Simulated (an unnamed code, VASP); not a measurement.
# WSe2 in two plane-wave programs, part 2 of 2

One calculation is typed for both programs; each brings its own data sets. How far apart do they land? The cell is taken from a series of runs on this material, whose earlier steps may have relaxed, scaled, displaced or heated it; both programs get it as it stands.

VASP 6.6.1 and the unnamed code.

So far: The starting structure; VASP: G0W0 gap, PBE0 form with 10 % exact exchange with an exact-exchange share of 0.1.

### Step 3. The unnamed code: G0W0 gap, PBE0 form with 10 % exact exchange with an exact-exchange share of 0.1

Level of this step: the unnamed code beside VASP: G0W0 on Kohn-Sham DFT, plane waves, PBE0 form with 10 % exact exchange (unnamed code).

The unnamed code runs on its PAW soft_1 files.

The same cell, functional and mesh now go to the unnamed code, which takes its cutoff from its data sets.

input.yaml reads:

```yaml
crystal:
  lattice:
    - [3.29, 0.0, 0.0]
    - [-1.645, 2.8492235785, 0.0]
    - [0.0, 0.0, 12.97]
  atoms:
    - { symbol: W, position: [0.3333333333, 0.6666666667, 0.25] }
    - { symbol: W, position: [0.6666666667, 0.3333333333, 0.75] }
    - { symbol: Se, position: [0.3333333333, 0.6666666667, 0.621] }
    - { symbol: Se, position: [0.6666666667, 0.3333333333, 0.121] }
    - { symbol: Se, position: [0.3333333333, 0.6666666667, 0.879] }
    - { symbol: Se, position: [0.6666666667, 0.3333333333, 0.379] }
kpoints:
  mp_grid: { grid: [6, 6, 2] }
hamiltonian:
  xc: { exchange: pbe, correlation: pbe, exx: { coeff: 0.1 } }
  pseudopotentials: { kind: paw, paw: { folder: soft_1 } }
scf:
  occupations: { method: fixed }
gw:
  n_empty_bands: 507
  ecut_chi: 150.0
  qp_bands: [v2, c2]
  qp_kpoints: band_edges
  screening: { model: contour_deformation }
```

Command:

```sh
> dft run input.yaml --threads 3 --pin off --max-ram 92160MiB --backend cuda --events-out ev --progress --plain --runs-dir out --devices 1 --max-vram 13GiB
```

Numbers of over 12 decimals in the logs are rounded to 6 here.

The log of the run:

```text
GPUs: using 1 of 1 available (devices: 1).
Engine: dft, x86_64-unknown-linux-gnu
Pseudopotentials: kind: paw
Pseudopotential: W, paw, valence charge 14, recommended cutoff 420 eV (normal), soft_1/W.paw
Pseudopotential: Se, paw, valence charge 16, recommended cutoff 420 eV (normal), soft_1/Se.paw
Functional definition: unnamed
  parameter a_1 = 0.1
  exchange = (1 - a_1)*pbe_x + a_1*exact_x
  correlation = pbe_c
davidson cushion auto → on  (no smearing: the cushion is to keep the highest requested band from converging to the state above it; pin scf.eigensolver.cushion to override)
device memory: the entry about to start is reckoned to put 2.5 GiB on a device that reports 50.9 GiB free (of which the cap on the GPU budget leaves the run 13.0 GiB)
GPU FFT provider: cuFFT
GPU libraries: cuBLAS 13.8.2, cuFFT 12.4.0, cuSOLVER 12.3.4
Crystal: 6 atoms, lattice volume = 121.580 Å³
Basis set: ecut = 420 eV, 2419 PW (Γ)
Bands: 56, of which v1, the nominal top of the filled ones, is band 46 counted from 1 (45 counted from 0)
Symmetry: 24 space group operations
Space group: P63/mmc (ITA 194), of the structure as read, at distance tolerance 5.0e-5 Å
k-points: 14 of 72
Non-local potential: W, projectors of the file, l = 0: 3, l = 1: 2, l = 2: 2, l = 3: 1
Non-local potential: Se, projectors of the file, l = 0: 2, l = 1: 2, l = 2: 3, l = 3: 1
PAW form: soft (Blöchl's): semilocal exchange-correlation on the pseudo side does not see the compensation charge
PAW frozen core: W, regenerated for the run's functional, and the local potential with it (the file was generated under x = pbe(κ = 0.804, μ = 0.219515), c = pbe(β = 0.066725))
PAW frozen core: Se, regenerated for the run's functional, and the local potential with it (the file was generated under x = pbe(κ = 0.804, μ = 0.219515), c = pbe(β = 0.066725))
PAW one-centre angular grid: W, 590 points (default); XC on 64 Gauss nodes
PAW one-centre angular grid: Se, 590 points (default); XC on 64 Gauss nodes
Initial density: superposition of atomic densities (chi_scale 0.1, normalization cell, long waves kept (reshape's long-wave potential 0.04 eV rms))
Initial wavefunctions: pseudopotential atomic-orbital guess
GPU buffer pool allocated for 51840 grid points (all kernels)
GPU transforms: local potential and band sums: pruned to the plane-wave sphere, on 24×24×90
Functional: x = pbe(κ = 0.804, μ = 0.219515), c = pbe(β = 0.066725), warm-up for x = 0.9 pbe(κ = 0.804, μ = 0.219515) + 0.1 exact, c = pbe(β = 0.066725)
SCF iter   1: F=—  HF=-42652.279186 eV  |F-HF|=—  |Δ(HF+E_count)|=         —  Δρ=3.55e-2  dr2=5.04e0  ethr=1.00e-1  ⟨swp⟩=4.4  Hψ=2155  notcnv=0
preconditioner: auto → none  [insulator: Δε(μ)=0.884 eV  Ē_g=8.994 eV  n_scr=40 (ndim 8)  ℏωp=20.2 eV  f_vac=0.022]
SCF iter   2: F=—  HF=-42653.955621 eV  |F-HF|=—  |Δ(HF+E_count)|=    1.68e0  Δρ=5.72e-2  dr2=1.63e1  ethr=5.48e-3  ⟨swp⟩=4.7  Hψ=2237  notcnv=0
SCF iter   3: F=—  HF=-42651.507623 eV  |F-HF|=—  |Δ(HF+E_count)|=    2.45e0  Δρ=1.43e-2  dr2=5.30e-1  ethr=5.48e-3  ⟨swp⟩=3.9  Hψ=1970  notcnv=0
iter 4 solved again at ethr=1.33e-5 eV; its pass at ethr=5.76e-4 eV (dr2=1.23e-2 eV) is discarded
SCF iter   4: F=—  HF=-42651.439879 eV  |F-HF|=—  |Δ(HF+E_count)|=   6.77e-2  Δρ=4.19e-3  dr2=1.29e-2  ethr=1.33e-5  ⟨swp⟩=4.0  Hψ=4159  notcnv=0
SCF iter   5: F=—  HF=-42651.438866 eV  |F-HF|=—  |Δ(HF+E_count)|=   1.01e-3  Δρ=1.14e-3  dr2=4.95e-4  ethr=1.33e-5  ⟨swp⟩=3.0  Hψ=1995  notcnv=0
SCF iter   6: F=-42651.438934 eV  HF=-42651.438975 eV  |F-HF|=4.13e-5  |Δ(HF+E_count)|=   1.09e-4  Δρ=1.99e-4  dr2=4.84e-5  ethr=5.38e-7  ⟨swp⟩=3.3  Hψ=2064  notcnv=0
SCF 1 stopped early in 6 iterations: F = -42651.438934 eV  dr2 = 4.84e-5
  greatest PAW one-centre occupation: 1.000 electrons in one spin orbital (limit 2), on the Se atom at site 5 (counted from 0), in its partial waves of l = 2
device memory: the entry about to start is reckoned to put 3.1 GiB (of the 3.2 GiB reckoned in all, the device holds 0.1 GiB already) on a device that reports 50.2 GiB free (of which the cap on the GPU budget leaves the run 13.0 GiB)
GPU FFT provider: cuFFT
GPU libraries: cuBLAS 13.8.2, cuFFT 12.4.0, cuSOLVER 12.3.4
Initial density: handed on by an earlier stage of this run
Initial wavefunctions: those handed on with the density
GPU buffer pool allocated for 51840 grid points (all kernels)
GPU transforms: local potential and band sums: pruned to the plane-wave sphere, on 24×24×90
Functional: x = 0.9 pbe(κ = 0.804, μ = 0.219515) + 0.1 exact, c = pbe(β = 0.066725)
[...]
device memory: the entry about to start is reckoned to put 3.1 GiB on a device that reports 48.5 GiB free (of which the cap on the GPU budget leaves the run 13.0 GiB)
NSCF: frozen V_eff on 14 k-points
Exchange-term sweep: 0 of 14 (spin, k) points
Exchange-term sweep: 1 of 14 (spin, k) points
Exchange-term sweep: 2 of 14 (spin, k) points
Exchange-term sweep: 3 of 14 (spin, k) points
Exchange-term sweep: 4 of 14 (spin, k) points
Exchange-term sweep: 5 of 14 (spin, k) points
Exchange-term sweep: 6 of 14 (spin, k) points
Exchange-term sweep: 7 of 14 (spin, k) points
Exchange-term sweep: 8 of 14 (spin, k) points
Exchange-term sweep: 9 of 14 (spin, k) points
Exchange-term sweep: 10 of 14 (spin, k) points
Exchange-term sweep: 11 of 14 (spin, k) points
Exchange-term sweep: 12 of 14 (spin, k) points
Exchange-term sweep: 13 of 14 (spin, k) points
Exchange-term sweep: 14 of 14 (spin, k) points
G₀W₀ screening: q 1/14
[... further progress lines ...]
hybrid SCF converged: 2 outer / 7 inner (+6 warm-up), last move |dexx| = 3.36e-8 eV, tail = 6.59e-8 eV
Stability not checked: this state was not tested for a lower state beside it, because the functional holds exact exchange (a hybrid, or Hartree-Fock), whose exchange loop this test does not read (fock_operator; see scf.lower_state_search)
Free energy (F): -42652.436933 eV
Frozen-core exchange: fock
Harris-Foulkes:  -42652.436933 eV  (|F-HF|=1.00e-8)
Internal energy: -42652.436933 eV  (E = F + TS)
E sigma→0 (E₀):  -42652.436933 eV
Fermi energy:    12.324265 eV
--- Per-component energies (eV) ---
  E_band       = -1836.006425
  E_kinetic    = 1287.347220
  E_local      = -12205.965307  (includes V_loc(G=0)·N_el)
  E_nonlocal   = -1467.981435
  E_hartree    = 6282.921929
  E_xc         = -797.264968
  E_vxc        = -751.758400  (∫ρ·V_xc dr)
  E_exx        = -156.956508  (= α·E_x^exact, valence–valence)
  E_paw        = -25595.556295  (= ΣΔE_a)
  E_vpaw       = -949.569960  (= ΣTr[D̂ρ^β])
  E_aug_tail   = -0.001206  (compensation charges beyond the density's cutoff)
  E_ewald      = -9994.845457
  E_core_change = -4.134906  (= ΣΔE_core)
  E_smearing   = -0.000000  (= −TS)
  E_closure    = -0.000000  (closes the sum)
  Σ components = -42652.436933   (vs F -42652.436933, Δ=-7.28e-12)
--- Band table (eV; the first three rows and the last of 14) ---
  k-point 0: bands = [... 42 lower, 10.7362, 11.1477, 11.1523, 12.3243, 15.4789, 15.4789, 15.5327, 15.5327]
  k-point 1: bands = [... 42 lower, 10.7067, 10.7067, 12.0846, 12.0846, 15.4836, 15.4836, 15.4836, 15.4836]
  k-point 2: bands = [... 42 lower, 10.3528, 11.1636, 11.1716, 11.6128, 14.4565, 15.0218, 15.0718, 15.1534]
  k-point 13: bands = [... 42 lower, 9.4065, 9.4065, 11.9710, 11.9710, 14.0846, 14.0846, 15.2712, 15.2712]
  guard bands above this table: 6 of the run's 56 bands. The solve was not asked for them (output.publish_guard_bands: true or output.eigenvalues: true publishes all)
--- G₀W₀: contour deformation, 7 samples at zero and on the imaginary axis and 1 off it, 72 q-points, 507 empty bands' worth ---
  eigenvalues of the whole cell's RPA ε∞ on this k-mesh (on a slab, of 1 + 4πα/V) = 6.2611, 12.8533, 12.8533; static W/v taken at q = 0 is 0.082290
  bands read: the sum over 553 bands ends inside a degenerate multiplet in 7 slots, whose members it reads at an even weight; the widest, k=1: bands 553 to 554 (counted from 1) at 1/2 each
  gw.qp_kpoints: band_edges: 10 of 14 stored k-points solved, in 1 pass; an edge of the gap read off the rows below is read off those points alone
    valence top: of the k-points left out ik 7 came nearest to being solved in a further pass, in band 45 (counted from 1, as in the quasiparticle table): it holds the edge there only if its correction is more favourable than any solved in that band by at least 1.331 eV; those differ by 0.263 eV
    conduction bottom: of the k-points left out ik 4 came nearest to being solved in a further pass, in band 47 (counted from 1, as in the quasiparticle table): it holds the edge there only if its correction is more favourable than any solved in that band by at least 0.615 eV; those differ by 0.091 eV
    ik  band        ε_KS         Σx   Σc(E_QP)       V_xc       Z   E_QP_lin       E_QP  E_QP is
     0    45     11.1523   -18.1947     1.5599   -16.3013  0.7847    10.8173    10.8187  root
     0    46     12.3243   -19.3769     0.3659   -18.9301  0.7711    12.2434    12.2434  root
     0    47     15.4789   -13.7992    -4.1263   -17.8994  0.7737    15.4528    15.4528  root
     0    48     15.4789   -13.7992    -4.1263   -17.8994  0.7737    15.4528    15.4528  root
     1    45     12.0846   -19.0757     0.5920   -18.3664  0.7728    11.9672    11.9674  root
     1    46     12.0846   -19.0757     0.5920   -18.3664  0.7728    11.9672    11.9674  root
     1    47     15.4836   -13.7593    -4.1101   -17.8337  0.7729    15.4480    15.4480  root
     1    48     15.4836   -13.7593    -4.1101   -17.8337  0.7729    15.4480    15.4480  root
     2    45     11.1716   -18.2709     1.5466   -16.4060  0.7843    10.8520    10.8532  root
     2    46     11.6128   -19.0729     0.7144   -18.2759  0.7681    11.5302    11.5303  root
     2    47     14.4565   -13.2454    -3.8937   -17.0493  0.7767    14.3668    14.3667  root
     2    48     15.0218   -13.8964    -4.2222   -18.1233  0.7793    15.0266    15.0266  root
     3    45     11.5578   -19.0270     0.8199   -18.1038  0.7691    11.4543    11.4544  root
     3    46     11.5578   -19.0270     0.8199   -18.1038  0.7691    11.4543    11.4544  root
     3    47     14.7479   -13.6409    -3.9976   -17.5704  0.7740    14.6798    14.6797  root
     3    48     14.7479   -13.6409    -3.9976   -17.5704  0.7740    14.6798    14.6797  root
     8    45     11.0960   -19.2893     1.0137   -18.2051  0.7610    11.0253    11.0254  root
     8    46     11.1399   -19.3696     1.0099   -18.2728  0.7635    11.0529    11.0530  root
     8    47     13.7374   -12.9570    -3.6329   -16.4990  0.7814    13.6467    13.6466  root
     8    48     14.6678   -14.0631    -4.0695   -18.0823  0.7674    14.6175    14.6175  root
     9    45     11.1245   -19.3441     1.0090   -18.2553  0.7625    11.0446    11.0447  root
     9    46     11.1245   -19.3441     1.0090   -18.2553  0.7625    11.0446    11.0447  root
     9    47     14.1491   -13.5112    -3.8128   -17.2592  0.7776    14.0844    14.0843  root
     9    48     14.1491   -13.5112    -3.8128   -17.2592  0.7776    14.0844    14.0843  root
[...]
12    45     11.8568   -18.0932     0.4011   -17.5851  0.7709    11.7497    11.7498  root
    12    46     12.1187   -18.7128     0.2775   -18.3411  0.7708    12.0245    12.0246  root
    12    47     14.0845   -15.4839    -3.8868   -19.3708  0.7643    14.0846    14.0847  root
    12    48     14.0845   -15.4839    -3.8868   -19.3708  0.7643    14.0846    14.0847  root
    13    45     11.9710   -18.3202     0.3367   -17.8819  0.7711    11.8693    11.8694  root
    13    46     11.9710   -18.3202     0.3367   -17.8819  0.7711    11.8693    11.8694  root
    13    47     14.0846   -15.4810    -3.8867   -19.3678  0.7643    14.0846    14.0847  root
    13    48     14.0846   -15.4810    -3.8867   -19.3678  0.7643    14.0846    14.0847  root
```

Run time: 83 s. Hardware: 1 × NVIDIA H100 80GB HBM3 (shared by up to 6 runs) with 3 threads of AMD EPYC 7R13 (Zen 3), shared host; peak memory 2.4 GiB.

In the SCF lines HF is the Harris–Foulkes energy and dr2 the Hartree energy of the density residual, in eV; the loop may stop once dr2 is under the threshold and the program's other checks hold. Hψ counts applications of the Hamiltonian.

### Step 4. Differences

Known differences besides the potentials themselves: exact exchange at q = 0 is treated differently, which shows on coarse meshes; VASP keeps PBE cores, the unnamed code makes them for the functional; fixed occupations in the unnamed code, narrow Gaussian smearing in VASP; the data sets hold 92 valence electrons in the unnamed code (on its PAW soft_1 files) and 52 in VASP; the cutoff is 420 eV in the unnamed code and 340 eV in VASP; the unnamed code integrates over frequency by contour deformation, VASP on a grid of NOMEGA points; the unnamed code's G0W0 levels solve the quasiparticle equation, VASP's are linearised. Total energies have different zeros and are not compared.

The two programs side by side:

```
                   quantity  unnamed  VASP  difference
  G0W0 gap on the mesh (eV)    1.40  1.49       -0.08
Kohn-Sham gap under it (eV)    1.41  1.42       -0.01
```

VASP's log warns that its frequency grid doesn't suit quasiparticle energies on this mesh.

### Step 5. Outcome

- difference in G0W0 gap on the mesh (G0W0 gap, PBE0 form with 10 % exact exchange with an exact-exchange share of 0.1): -0.083 eV

What this shows: The difference in G0W0 gap on the mesh is -0.083 eV (G0W0 gap, PBE0 form with 10 % exact exchange with an exact-exchange share of 0.1). The data sets hold unlike numbers of valence electrons (92 in the unnamed code and 52 in VASP), so part of the differences may come from the potentials. How closely two codes agree says nothing of how well the functional describes the real material.

### A fault in the set-up: too few frequencies

The run discussed here is shown in an earlier part, not in this one.

Before these numbers are used, one warning in the log of VASP's G0W0 run needs an answer:

```text
 -----------------------------------------------------------------------------
|                                                                             |
|           W    W    AA    RRRRR   N    N  II  N    N   GGGG   !!!           |
|           W    W   A  A   R    R  NN   N  II  NN   N  G    G  !!!           |
|           W    W  A    A  R    R  N N  N  II  N N  N  G       !!!           |
|           W WW W  AAAAAA  RRRRR   N  N N  II  N  N N  G  GGG   !            |
|           WW  WW  A    A  R   R   N   NN  II  N   NN  G    G                |
|           W    W  A    A  R    R  N    N  II  N    N   GGGG   !!!           |
|                                                                             |
|     Automatic setting of frequency mesh for GW failed. Frequency mesh       |
|     properly not suitable for determining QP energies. Consider             |
|     increasing number of kpoints.                                           |
|                                                                             |
 -----------------------------------------------------------------------------
```

NOMEGA = 64 has to cover frequencies up to 241 eV, and near 10 eV its points are 0.74 eV apart. Its first step, 0.83 eV, is too large beside a starting gap of 1.42 eV. The warning suggests more k points, but the grid itself can be refined on the same mesh. Unless CSHIFT is set, fewer frequencies also mean a wider broadening of the response, and a wide broadening shifts the quasiparticle levels.

The rerun takes more frequencies, sets the end of the grid's dense part (OMEGAMAX), and fixes CSHIFT so that grid and broadening can be tested one at a time. After a fresh ground state and empty bands, the GW step runs with these changes:

```diff
-NOMEGA = 64
+NOMEGA = 384
+MAXMEM = 1400
+OMEGAMAX = 30
+CSHIFT = 0.2
```

MAXMEM only caps each rank's memory. Started by `mpirun -np 16 vasp_std`, it gives these band edges in OUTCAR:

```text
 k-point   1 :       0.0000    0.0000    0.0000
  band No.  KS-energies  QP-energies   sigma(KS)   V_xc(KS)     V^pw_x(r,r')   Z            occupation Imag(sigma)
    ...
     26       6.3126       6.2648     -15.0861     -15.0241     -15.4712       0.7698       2.0000       0.0043
    ...
 k-point   5 :       0.1667    0.1667    0.0000
  band No.  KS-energies  QP-energies   sigma(KS)   V_xc(KS)     V^pw_x(r,r')   Z            occupation Imag(sigma)
    ...
     27       7.7321       7.6669     -13.1828     -13.0990      -9.5643       0.7787       0.0000      -0.0417
```

The series that tests it:

| run | NOMEGA | OMEGAMAX (eV) | CSHIFT (eV) | spacing near 10 eV (eV) | grid warning | gap (eV) |
| --- | --- | --- | --- | --- | --- | --- |
| first run | 64 | default | default | 0.74 | yes | 1.486 |
| the same again | 64 | default | default | 0.74 | yes | 1.486 |
| test | 192 | 30 | 0.4 | 0.30 | no | 1.413 |
| test | 192 | 30 | 0.2 | 0.30 | no | 1.405 |
| rerun | 384 | 30 | 0.2 | 0.15 | no | 1.402 |

Doubling the grid from 192 to 384 points moves the gap by 3 meV, and the warning is gone. Halving the broadening from 0.4 to 0.2 eV moves it by 7 meV. The rerun is thus converged in the frequency integration to about 0.02 eV. Differences are taken before rounding. The first run was on 16 MPI ranks of Intel Xeon 6975P-C (Granite Rapids), shared host. The new runs used another build of VASP 6.6.1, on 16 MPI ranks of AMD EPYC (Zen 4) in a virtual machine, shared host.

The quasiparticle gap on this mesh is 1.40 eV, not 1.49 eV: the first grid put it 0.08 eV (6 %) too high. The GW correction to the starting gap is -0.02 eV in place of +0.07 eV. Anything else that rests on VASP's first quasiparticle levels still carries the first grid's error. The reruns keep the bands, response cutoff and k mesh of the first, so they say nothing about convergence in those.

Beside the unnamed code, whose run is unchanged:

| quantity (eV) | unnamed code | VASP, first | VASP, rerun | difference, first | difference, rerun |
| --- | --- | --- | --- | --- | --- |
| G0W0 gap | 1.40 | 1.49 | 1.40 | -0.08 | 0.00 |

The two programs' G0W0 gaps were 0.08 eV apart, and now agree to 0.01 eV. Most of the first difference came from VASP's frequency grid.

[Lines on the potential files, build, host, timing and source positions are cut from VASP's logs without a mark.]

[Logs are printed without paths, hosts, clocks, repeated set-up lines and the standing remarks that a program may print on its own settings, such as how far it seeks lower states.]

[Hosts, paths, dates, database ids (printed as entryN), source tags and the programs' standing remarks are cut or masked in the printed files.]
